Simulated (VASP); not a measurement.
# YMgC4N4 (P-43m) in VASP: further runs

Runs on YMgC4N4. Level: PBE. Tasks: single point.

Program: VASP 6.6.1. These are calculated values, not measurements. Logs are shortened: lines on timing, memory, paths and dates and some standing lists are left out, and cuts for length are marked.

**1. The cell of the first run**

The structure is cubic, space group P-43m (No. 215). Conventional cell: a = 6.189 Å, b = 6.189 Å, c = 6.189 Å, α = 90.00°, β = 90.00°, γ = 90.00°. Y (site symmetry -43m) has 4 N at 2.21 Å within 2.9 Å. Within 2.6 Å of Mg (site symmetry -43m) lie 4 C at 1.98 Å. C (site symmetry 3m) has 1 N at 1.17 Å within 1.6 Å. N (site symmetry 3m) has 1 C at 1.17 Å within 1.6 Å.

**2. Single point, PBE**

Input file INCAR:

```
SYSTEM = YMgC4N4
  PREC = Accurate
  ENCUT = 520
  EDIFF = 1E-6
  ISMEAR = 0
  SIGMA = 0.1
  LREAL = .False.
  LASPH = .True.
  NELM = 100
  ALGO = Normal
  ISIF = 2
  LWAVE = .False.
  LCHARG = .False.
  GGA = PE
  NBANDS = 36
```

Input file KPOINTS:

```
regular mesh
0
Gamma
  4 4 4
  0 0 0
```

Input file POSCAR:

```
YMgC4N4
1.0
    6.1891948900      0.0000000000      0.0000000000
    0.0000000000      6.1891948900      0.0000000000
    0.0000000000      0.0000000000      6.1891948900
Y Mg C N
1 1 4 4
Direct
    0.5000000000      0.5000000000      0.5000000000
    0.0000000000      0.0000000000      0.0000000000
    0.1847014900      0.1847014900      0.1847014900
    0.1847014900      0.8152985100      0.8152985100
    0.8152985100      0.1847014900      0.8152985100
    0.8152985100      0.8152985100      0.1847014900
    0.2938432800      0.2938432800      0.2938432800
    0.2938432800      0.7061567200      0.7061567200
    0.7061567200      0.2938432800      0.7061567200
    0.7061567200      0.7061567200      0.2938432800
```

Potentials or basis: VASP PAW PBE potentials, release 64 (Y_sv, Mg, C, N).

On the command line:

```
cat potpaw_PBE.64/Y_sv/POTCAR potpaw_PBE.64/Mg/POTCAR potpaw_PBE.64/C/POTCAR potpaw_PBE.64/N/POTCAR > POTCAR
mpirun -np 1 vasp_std > vasp.out
```

OUTCAR:

```text
SYSTEM = YMgC4N4
   PREC = Accurate
   ENCUT = 520
   EDIFF = 1E-6
   ISMEAR = 0
   LREAL = .False.
   LASPH = .True.
   NELM = 100
   ISIF = 2
   GGA = PE

 ion  position               nearest neighbor table
   1  0.500  0.500  0.500-   7 2.21   8 2.21   9 2.21  10 2.21
   2  0.000  0.000  0.000-   3 1.98   4 1.98   5 1.98   6 1.98
   3  0.185  0.185  0.185-   7 1.17   2 1.98
   4  0.185  0.815  0.815-   8 1.17   2 1.98
   5  0.815  0.185  0.815-   9 1.17   2 1.98
   6  0.815  0.815  0.185-  10 1.17   2 1.98
   7  0.294  0.294  0.294-   3 1.17   1 2.21
   8  0.294  0.706  0.706-   4 1.17   1 2.21
   9  0.706  0.294  0.706-   5 1.17   1 2.21
  10  0.706  0.706  0.294-   6 1.17   1 2.21

  LATTYP: Found a simple cubic cell.
 ALAT       =     6.1891948900

  Lattice vectors:

 A1 = (   6.1891948900,   0.0000000000,   0.0000000000)
 A2 = (   0.0000000000,   6.1891948900,   0.0000000000)
 A3 = (   0.0000000000,   0.0000000000,   6.1891948900)

Analysis of symmetry for initial positions (statically):
=====================================================================
 Subroutine PRICEL returns:
 Original cell was already a primitive cell.

 Routine SETGRP: Setting up the symmetry group for a
 simple cubic supercell.

 Subroutine GETGRP returns: Found 24 space group operations
 (whereof 24 operations were pure point group operations)
 out of a pool of 48 trial point group operations.

The static configuration has the point symmetry T_d .

Analysis of symmetry for dynamics (positions and initial velocities):
=====================================================================
 Subroutine PRICEL returns:
 Original cell was already a primitive cell.

 Routine SETGRP: Setting up the symmetry group for a
 simple cubic supercell.

 Subroutine GETGRP returns: Found 24 space group operations
 (whereof 24 operations were pure point group operations)
 out of a pool of 48 trial point group operations.

The dynamic configuration has the point symmetry T_d .

 Subroutine INISYM returns: Found 24 space group operations
 (whereof 24 operations are pure point group operations),
 and found     1 'primitive' translations

----------------------------------------------------------------------------------------

                                     Primitive cell

  volume of cell :     237.0841

  direct lattice vectors                    reciprocal lattice vectors
     6.189194890  0.000000000  0.000000000     0.161571904  0.000000000  0.000000000
     0.000000000  6.189194890  0.000000000     0.000000000  0.161571904  0.000000000
     0.000000000  0.000000000  6.189194890     0.000000000  0.000000000  0.161571904

  length of vectors
     6.189194890  6.189194890  6.189194890     0.161571904  0.161571904  0.161571904

  position of ions in fractional coordinates (direct lattice)
     0.500000000  0.500000000  0.500000000
     0.000000000  0.000000000  0.000000000
     0.184701490  0.184701490  0.184701490
     0.184701490  0.815298510  0.815298510
     0.815298510  0.184701490  0.815298510
     0.815298510  0.815298510  0.184701490
     0.293843280  0.293843280  0.293843280
     0.293843280  0.706156720  0.706156720
     0.706156720  0.293843280  0.706156720
     0.706156720  0.706156720  0.293843280

  ion indices of the primitive-cell ions
   primitive index   ion index
                 1           1
                 2           2
                 3           3
                 4           4
                 5           5
                 6           6
                 7           7
                 8           8
                 9           9
                10          10

----------------------------------------------------------------------------------------

 KPOINTS: regular mesh

Automatic generation of k-mesh.
 Grid dimensions read from file:
 generate k-points for:    4    4    4

 Generating k-lattice:

  Cartesian coordinates                     Fractional coordinates (reciprocal lattice)
     0.040392976  0.000000000  0.000000000     0.250000000  0.000000000  0.000000000
     0.000000000  0.040392976  0.000000000     0.000000000  0.250000000  0.000000000
     0.000000000  0.000000000  0.040392976     0.000000000  0.000000000  0.250000000

  Length of vectors
     0.040392976  0.040392976  0.040392976

  Shift w.r.t. Gamma in fractional coordinates (k-lattice)
     0.000000000  0.000000000  0.000000000

 Subroutine IBZKPT returns following result:
 ===========================================

 Found     10 irreducible k-points:

 Following reciprocal coordinates:
            Coordinates               Weight
  0.000000  0.000000  0.000000      1.000000
  0.250000  0.000000  0.000000      6.000000
  0.500000  0.000000  0.000000      3.000000
  0.250000  0.250000  0.000000     12.000000
  0.500000  0.250000  0.000000     12.000000
  0.500000  0.500000  0.000000      3.000000
  0.250000  0.250000  0.250000      8.000000
  0.500000  0.250000  0.250000     12.000000
  0.500000  0.500000  0.250000      6.000000
  0.500000  0.500000  0.500000      1.000000
   k-points           NKPTS =     10   k-points in BZ     NKDIM =     10   number of bands    NBANDS=     36
   number of dos      NEDOS =    301   number of ions     NIONS =     10
   total plane-waves  NPLWV = 110592
   dimension x,y,z NGX =    48 NGY =   48 NGZ =   48
   dimension x,y,z NGXF=    96 NGYF=   96 NGZF=   96
   ions per type =               1   1   4   4
   NGX,Y,Z   is equivalent  to a cutoff of  12.89, 12.89, 12.89 a.u.
   NGXF,Y,Z  is equivalent  to a cutoff of  25.79, 25.79, 25.79 a.u.
 SYSTEM =  YMgC4N4
   PREC   = accura    normal or accurate (medium, high low for compatibility)
   ISTART =      0    job   : 0-new  1-cont  2-samecut
   ICHARG =      2    charge: 1-file 2-atom 10-const
   ISPIN  =      1    spin polarized calculation?
   LNONCOLLINEAR =      F non collinear calculations
   LSORBIT =      F    spin-orbit coupling
   LASPH  =      T    aspherical Exc in radial PAW
   ENCUT  =  520.0 eV  38.22 Ry    6.18 a.u.  11.51 11.51 11.51*2*pi/ulx,y,z
   NELM   =    100;   NELMIN=  2; NELMDL= -5     # of ELM steps
   EDIFF  = 0.1E-05   stopping-criterion for ELM
   LREAL  =      F    real-space projection
   EDIFFG = 0.1E-04   stopping-criterion for IOM
   NSW    =      0    number of steps for IOM
   IBRION =     -1    ionic relax: 0-MD 1-quasi-New 2-CG
   NFREE  =      0    steps in history (QN), initial steepest desc. (CG)
   ISIF   =      2    stress and relaxation
   ISYM   =      2    0-nonsym 1-usesym 2-fastsym
   POTIM  = 0.5000    time-step for ionic-motion
   TEBEG  =    0.0;   TEEND  =   0.0 temperature during run
   PSTRESS=    0.0 pullay stress
   NELECT =      49.0000    total number of electrons
   NUPDOWN=      -1.0000    fix difference up-down
   EMIN   =  10.00;   EMAX   =-10.00  energy-range for DOS
   EFERMI =   0.00;   METHOD = LEGACY
   ISMEAR =     0;   SIGMA  =   0.10  broadening in eV -4-tet -1-fermi 0-gaus
   EFERMI_NEDOS =   21; number of points for ismear=-14 and -15
   IALGO  =     38    algorithm
   IMIX   =      4    mixing-type and parameters
     AMIX     =   0.40;   BMIX     =  1.00
     AMIX_MAG =   1.60;   BMIX_MAG =  1.00
  volume/ion in A,a.u.               =      23.71       159.99
  Fermi-wavevector in a.u.,A,eV,Ry     =   0.967920  1.829103 12.746873  0.936869
  Thomas-Fermi vector in A             =   2.097846
   LORBIT       =      0    0 simple, 1 ext, 2 COOP (PROOUT), +10 PAW based schemes
   GGA     = PE    functional components
   LHFCALC =     F    Hartree Fock is set to
   AEXX    =    0.0000 exact exchange contribution
   IVDW    =     0    specifies the selected vdW correction
   LEPSILON=     F    determine dielectric tensor
   LRPA    =     F    only Hartree local field effects (RPA)
 non-spin polarized calculation
 Gauss-broadening in eV      SIGMA  =   0.10
  energy-cutoff  :      520.00
  volume of cell :      237.08
 maximum number of plane-waves:      6432
 NGX is ok and might be reduce to    48
   NGX = 23   NGY = 23   NGZ = 23

 number of electron      48.9999999 magnetization

 Free energy of the ion-electron system (eV)
  ---------------------------------------------------
  ext. energy  EPLUGINS =         0.00000000
  ---------------------------------------------------
  free energy    TOTEN  =       -77.65867785 eV

  energy without entropy =      -77.60096994  energy(sigma->0) =      -77.62982389

 E-fermi :   1.2660     XC(G=0):  -6.6037

 val. band max:        1.2496657205   @ k =   0.5000   0.5000   0.2500
 cond. band min:       1.2735454793   @ k =   0.5000   0.2500   0.0000
 fundamental gap:      0.0238797588
 Fermi energy:         1.2660046402

 k-point     1 :       0.0000    0.0000    0.0000
  band No.  band energies     occupation
      1     -42.6917      2.00000
      2     -22.9208      2.00000
      3     -22.9208      2.00000
      4     -22.9208      2.00000
      5     -18.7801      2.00000
      6     -18.6320      2.00000
[... 28 lines left out ...]
     35       4.7330      0.00000
     36       5.2440      0.00000

 k-point     2 :       0.2500    0.0000    0.0000
  band No.  band energies     occupation
      1     -42.6917      2.00000
      2     -22.9212      2.00000
      3     -22.9207      2.00000
      4     -22.9207      2.00000
      5     -18.7671      2.00000
      6     -18.6444      2.00000
[... 28 lines left out ...]
     35       5.1895      0.00000
     36       5.3764      0.00000
[... 271 lines left out ...]
     35       4.7823      0.00000
     36       4.8207      0.00000

 k-point    10 :       0.5000    0.5000    0.5000
  band No.  band energies     occupation
      1     -42.6916      2.00000
      2     -22.9213      2.00000
      3     -22.9213      2.00000
      4     -22.9213      2.00000
      5     -18.7469      2.00000
      6     -18.6419      2.00000
[... 28 lines left out ...]
     35       4.1418      0.00000
     36       5.1048      0.00000

------------------------ aborting loop because EDIFF is reached ----------------------------------------

  FORCE on cell =-STRESS in cart. coord.  units (eV):
  Direction    XX          YY          ZZ          XY          YZ          ZX
  --------------------------------------------------------------------------------------
  -------------------------------------------------------------------------------------
  Total        9.9015001      9.9015001      9.9015001     -0.0000000      0.0000000     -0.0000000
  in kB       66.9127849     66.9127849     66.9127849     -0.0000000      0.0000000     -0.0000000
  external PRESSURE =      66.9127849 kB  Pullay stress =       0.0000000 kB

 VOLUME and BASIS-vectors are now :
 -----------------------------------------------------------------------------
  energy-cutoff  :      520.00
  volume of cell :      237.08
      direct lattice vectors                 reciprocal lattice vectors
     6.189194890  0.000000000  0.000000000     0.161571904  0.000000000  0.000000000
     0.000000000  6.189194890  0.000000000     0.000000000  0.161571904  0.000000000
     0.000000000  0.000000000  6.189194890     0.000000000  0.000000000  0.161571904

 POSITION                                       TOTAL-FORCE (eV/Angst)
 -----------------------------------------------------------------------------------
      3.09460      3.09460      3.09460         0.000000      0.000000      0.000000
      0.00000      0.00000      0.00000         0.000000      0.000000      0.000000
      1.14315      1.14315      1.14315         0.443323      0.443323      0.443323
      1.14315      5.04604      5.04604         0.443323     -0.443323     -0.443323
      5.04604      1.14315      5.04604        -0.443323      0.443323     -0.443323
      5.04604      5.04604      1.14315        -0.443323     -0.443323      0.443323
      1.81865      1.81865      1.81865         0.436680      0.436680      0.436680
      1.81865      4.37054      4.37054         0.436680     -0.436680     -0.436680
      4.37054      1.81865      4.37054        -0.436680      0.436680     -0.436680
      4.37054      4.37054      1.81865        -0.436680     -0.436680      0.436680
 -----------------------------------------------------------------------------------
    total drift:                                0.000000      0.000000      0.000000

  FREE ENERGIE OF THE ION-ELECTRON SYSTEM (eV)
  ---------------------------------------------------
  free  energy   TOTEN  =       -77.6586778481 eV

  energy  without entropy=      -77.6009699370  energy(sigma->0) =      -77.62982389
```

Run time: 80 s. Hardware: 1 thread of Intel Xeon 6975P-C (Granite Rapids), shared host; peak memory 0.38 GiB.

What came out:

* Free energy: -77.6587 eV
* Pressure: 6.7 GPa
* Largest force: 0.768 eV/Å

Forces on the atoms (eV/Å):
```
Y    0.000  0.000  0.000
Mg   0.000  0.000  0.000
C    0.443  0.443  0.443
C    0.443 -0.443 -0.443
C   -0.443  0.443 -0.443
C   -0.443 -0.443  0.443
N    0.437  0.437  0.437
N    0.437 -0.437 -0.437
N   -0.437  0.437 -0.437
N   -0.437 -0.437  0.437
```

**3. Single point, PBE**

This run uses another cell than the first one, of 27.29 Å³/atom, 1.151 times its volume.

Input file INCAR:

```
SYSTEM = YMgC4N4
PREC = Accurate
ENCUT = 520
EDIFF = 1E-6
ISMEAR = 0
SIGMA = 0.1
LREAL = .FALSE.
LASPH = .TRUE.
NELM = 100
ALGO = Normal
ISIF = 2
LWAVE = .FALSE.
LCHARG = .FALSE.
GGA = PE
NBANDS = 36
```

Input file KPOINTS:

```
regular mesh
0
G
  4 4 4
  0 0 0
```

Input file POSCAR:

```
YMgC4N4
1.0
    6.4866593896      0.0000000000      0.0000000000
    0.0000000000      6.4866593896      0.0000000000
    0.0000000000      0.0000000000      6.4866593896
Y Mg C N
1 1 4 4
Direct
    0.5000000000      0.5000000000      0.5000000000
    0.0000000000      0.0000000000      0.0000000000
    0.1933663601      0.1933663601      0.1933663601
    0.1933663601      0.8066336399      0.8066336399
    0.8066336399      0.1933663601      0.8066336399
    0.8066336399      0.8066336399      0.1933663601
    0.2982036947      0.2982036947      0.2982036947
    0.2982036947      0.7017963053      0.7017963053
    0.7017963053      0.2982036947      0.7017963053
    0.7017963053      0.7017963053      0.2982036947
```

Potentials or basis: VASP PAW PBE potentials, release 64 (Y_sv, Mg, C, N).

On the command line:

```
cat potpaw_PBE.64/Y_sv/POTCAR potpaw_PBE.64/Mg/POTCAR potpaw_PBE.64/C/POTCAR potpaw_PBE.64/N/POTCAR > POTCAR
mpirun -np 1 vasp_std > vasp.out
```

Wall time 86 s (1 thread of Intel Xeon 6975P-C (Granite Rapids), shared host); peak memory 0.39 GiB.

Results (log left out):

* Free energy: -78.5056 eV
* Pressure: 0.3 GPa
* Largest force: 0.365 eV/Å

Forces on the atoms (eV/Å):
```
Y    0.000  0.000  0.000
Mg   0.000  0.000  0.000
C   -0.211 -0.211 -0.211
C   -0.211  0.211  0.211
C    0.211 -0.211  0.211
C    0.211  0.211 -0.211
N    0.210  0.210  0.210
N    0.210 -0.210 -0.210
N   -0.210  0.210 -0.210
N   -0.210 -0.210  0.210
```

Levels at points of the mesh, in eV from the Fermi level:
```csv
k point,band 22,band 23,band 24,band 25,band 26,band 27
"(0.00, 0.00, 0.00)",-5.64,-5.64,-5.64,0.03,0.03,0.15
"(0.50, 0.00, 0.00)",-5.80,-5.71,-5.71,-0.09,0.45,0.58
"(0.50, 0.50, 0.00)",-5.84,-5.71,-5.71,-0.05,0.41,0.64
"(0.50, 0.50, 0.50)",-5.70,-5.70,-5.70,0.04,0.04,0.67
```

[end of part 1 of 2]
